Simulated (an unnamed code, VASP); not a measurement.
# Cross-check of CCl between VASP and the unnamed code, part 2 of 2

Wanted: the spread between two codes on one cell, functional and k mesh. Of the first pair: The structure shown is the end of the unnamed-code relaxation below.

VASP 6.6.1 and the unnamed code.

So far. Step 3 (VASP: single point, LDA, relaxed cell, pair 1): The run ends at a pressure of -0.06 GPa, with forces up to 0.082 eV/Å.

### 4. Comparison

Known differences besides the potentials themselves: the two LDA forms differ slightly; the unnamed code cuts the interaction across the vacuum, VASP repeats the sheet with a dipole correction; the cutoff is 420 eV in the unnamed code and 520 eV in VASP; VASP's log shows a relativistic correction to its local exchange, the unnamed code's none. Total energies have different zeros and are not compared.

The two programs side by side:

| quantity | unnamed code | VASP | difference |
| --- | --- | --- | --- |
| gap on the k mesh (eV) | 1.178 | 1.206 | -0.028 |

Forces (eV/Å; atoms numbered as in POSCAR):

| atom | unnamed code x, y, z | VASP x, y, z |
| --- | --- | --- |
| C1 | 0.000, 0.000, 0.001 | 0.000, 0.000, -0.082 |
| C2 | 0.000, 0.000, -0.001 | 0.000, 0.000, 0.082 |
| Cl3 | 0.000, 0.000, 0.001 | 0.000, 0.000, 0.078 |
| Cl4 | 0.000, 0.000, -0.001 | 0.000, 0.000, -0.078 |

The forces differ by 46 meV/Å r.m.s., where the r.m.s. force is 0.000 eV/Å in the unnamed code and 0.046 eV/Å in VASP: the atoms lie near their places of rest in the unnamed code, so a percentage would say little (all taken over all components). A gap on the mesh is an upper bound, since the band edges may lie between its points. With vacuum in the cell, a pressure given here is an average over mostly empty space and none of the material.

### 5. The unnamed code: relaxation, LDA

The two programs are compared at the cell with which this relaxation starts, whose forces are those of its first step.

The structure compared here is the start of the unnamed-code relaxation; VASP solves that cell, so the two are compared at the walk's first step.

File input.yaml:

```yaml
crystal:
  lattice:
    - [2.52437, 0.0, 0.0]
    - [-1.26219, 2.18617, 0.0]
    - [0.0, 0.0, 17.01529]
  atoms:
    - { symbol: C, position: [0.0, 0.0, 0.484858] }
    - { symbol: C, position: [0.333333, 0.666667, 0.515142] }
    - { symbol: Cl, position: [0.0, 0.0, 0.382009] }
    - { symbol: Cl, position: [0.333333, 0.666667, 0.617991] }
  periodic: [true, true, false]
kpoints:
  mp_grid: { grid: [9, 9, 1] }
hamiltonian:
  xc: lda
  pseudopotentials: { kind: paw, paw: { folder: soft_1 }, xc_functional: pbe }
scf:
  occupations: { method: gaussian, width: 0.1 }
output:
  forces: true
  stress: true
  eigenvalues: true
relax:
  adjacent_minimum: "off"
  f_tol: 0.05
  max_steps: 80
  cell: { stress_2d_tol: 0.02 }
```

Command:

```console
dft run input.yaml --threads 8 --pin off --max-ram 16384MiB --backend cpu --events-out ev --progress --plain --runs-dir out
```

Some long numbers in the logs are rounded to 6 decimals here.

Output:

```text
[...]
cell:  # Å, volume = 222.8462 Å³
    - [2.843249, 3.251405130005233e-6, 0]
    - [-1.421627, 2.462324, 0]
    - [0, 0, 31.83060432956]
  atoms:
    - { symbol: C, position: [-3.221530053084567e-17, -3.254772688547487e-17, 0.259493] }
    - { symbol: C, position: [0.333333, 0.666667, 0.275065] }
    - { symbol: Cl, position: [-3.1980876625335736e-17, -3.2782150790984815e-17, 0.204949] }
    - { symbol: Cl, position: [0.333333, 0.666667, 0.329608] }
[key lines of the parts left out:]
SCF converged after 7 iterations
Free energy (F): -2571.519748 eV
Fermi energy:    -3.147606 eV
P = ½ c Tr σ = 0.0025 N/m
```

It took 5.3 s on 8 threads of Arm Neoverse V2, shared host; peak memory 0.5 GiB.

### 6. VASP: single point, LDA, start cell, pair 2

The same cell, functional (in two slightly different forms), mesh and smearing now go to VASP, with its own data sets.

File INCAR:

```
SYSTEM = CCl
PREC = Accurate
ENCUT = 520
EDIFF = 1E-06
NELM = 120
ISMEAR = 0
SIGMA = 0.1
LREAL = .FALSE.
ALGO = Normal
GGA = CA
NBANDS = 17
LORBIT = 11
LWAVE = .FALSE.
LCHARG = .FALSE.
ISIF = 2
LDIPOL = .TRUE.
IDIPOL = 3
DIPOL = 0.5 0.5 0.267
LVHAR = .TRUE.
LASPH = .TRUE.
GGA_COMPAT = .FALSE.
EFERMI = MIDGAP
NELMDL = -8
KPAR = 2
```

File POSCAR:

```
CCl
1.0
    2.5243710000      0.0000030000      0.0000000000
   -1.2621880000      2.1861680000      0.0000000000
    0.0000000000      0.0000000000     31.8306040000
C Cl
2 2
Direct
    0.0000000000      0.0000000000      0.2591844943
    0.3333331251      0.6666665142      0.2753730655
    0.0000000000      0.0000000000      0.2042058014
    0.3333331251      0.6666665142      0.3303517583
```

File KPOINTS:

```
Automatic mesh
0
Gamma
9 9 1
0 0 0
```

The projector-augmented-wave data sets are C and Cl (LDA family, release 64).

Command:

```console
mpirun -np 2 vasp_std
```

Output:

```text
[... set-up lines as in an earlier step ...]
 entering main loop
       N       E                     dE             d eps       ncg     rms          rms(c)
DAV:   1     0.218274797964E+03    0.21827E+03   -0.85462E+03   408   0.988E+02
DAV:   2     0.302246177801E+01   -0.21525E+03   -0.19342E+03   656   0.210E+02
DAV:   3    -0.209871119176E+02   -0.24010E+02   -0.23828E+02   535   0.919E+01
DAV:   4    -0.214295130695E+02   -0.44240E+00   -0.43725E+00   565   0.146E+01
[...]
DAV:  21    -0.203954590536E+02   -0.84817E-05   -0.59876E-07   431   0.171E-03    0.154E-03
DAV:  22    -0.203954641286E+02   -0.50750E-05   -0.25387E-07   438   0.125E-03    0.948E-04
DAV:  23    -0.203954645031E+02   -0.37449E-06   -0.27324E-08   418   0.760E-04
   1 F= -.20395465E+02 E0= -.20391804E+02  d E =-.732096E-02
```

OUTCAR, selected parts (step 6):

```text
  Total       16.0820420     16.0820433      1.4322804      0.0000007      0.0000000      0.0000000
  in kB      146.6796557    146.6796671     13.0634154      0.0000066      0.0000000      0.0000000
  external PRESSURE =     102.1409127 kB  Pullay stress =       0.0000000 kB

 POSITION                                       TOTAL-FORCE (eV/Angst)
 -----------------------------------------------------------------------------------
      0.00000      0.00000      8.25000         0.000000      0.000000      1.725898
     -0.00000      1.45745      8.76529        -0.000000     -0.000000     -1.725898
      0.00000      0.00000      6.49999        -0.000000      0.000000     -0.588338
     -0.00000      1.45745     10.51530         0.000000      0.000000      0.588338
 -----------------------------------------------------------------------------------
    total drift:                                0.000362      0.000362      0.000159

  FREE ENERGIE OF THE ION-ELECTRON SYSTEM (eV)
  ---------------------------------------------------
  free  energy   TOTEN  =       -20.3954645031 eV

  energy  without entropy=      -20.3881435395  energy(sigma->0) =      -20.39180402

[... 1 part as in an earlier step ...]

[... 2 further parts left out ...]
[key lines of the parts left out:]
E-fermi :  -0.3259
```

The run ends at a pressure of 10.21 GPa, with forces up to 1.7 eV/Å.

### 7. Side by side

What differs besides the data sets and the points named for the pairs above, as far as they apply: the unnamed code takes its cutoff from its data sets, VASP runs at 520 eV. Total energies have different zeros and are not compared.

Forces (eV/Å; atoms numbered as in POSCAR):

| atom | unnamed code x, y, z | VASP x, y, z |
| --- | --- | --- |
| C1 | 0.000, 0.000, 1.878 | 0.000, 0.000, 1.726 |
| C2 | 0.000, 0.000, -1.878 | 0.000, 0.000, -1.726 |
| Cl3 | 0.000, 0.000, -0.703 | 0.000, 0.000, -0.588 |
| Cl4 | 0.000, 0.000, 0.703 | 0.000, 0.000, 0.588 |

The forces differ by 78 meV/Å r.m.s., which is 10.5 % of the r.m.s. force of 0.744 eV/Å (both taken over all components). With vacuum in the cell, a pressure given here is an average over mostly empty space and none of the material.

### 8. What came out

* r.m.s. force difference (single point, LDA, relaxed cell, pair 1): 46 meV/Å
* r.m.s. force difference (single point, LDA, start cell, pair 2): 10 % of the r.m.s. force

In words: The r.m.s. force difference is 46 meV/Å (single point, LDA, relaxed cell, pair 1), beyond the 12 meV/Å picked in this series as the mark of a large difference. What causes the difference of the single point, LDA, relaxed cell, pair 1 pair stays open here. What causes the difference of the single point, LDA, start cell, pair 2 pair stays open here. 2 further runs of this series are not shown here. How closely two codes agree says nothing of how well the functional describes the real material.

[Lines on the potential files, build, host, timing and source positions are cut from VASP's logs without a mark.]

[Logs are printed without paths, hosts, clocks, repeated set-up lines and the standing remarks that a program may print on its own settings, such as how far it seeks lower states.]

[Hosts, paths, dates, database ids (printed as entryN), source tags and the programs' standing remarks are cut or masked in the printed files.]
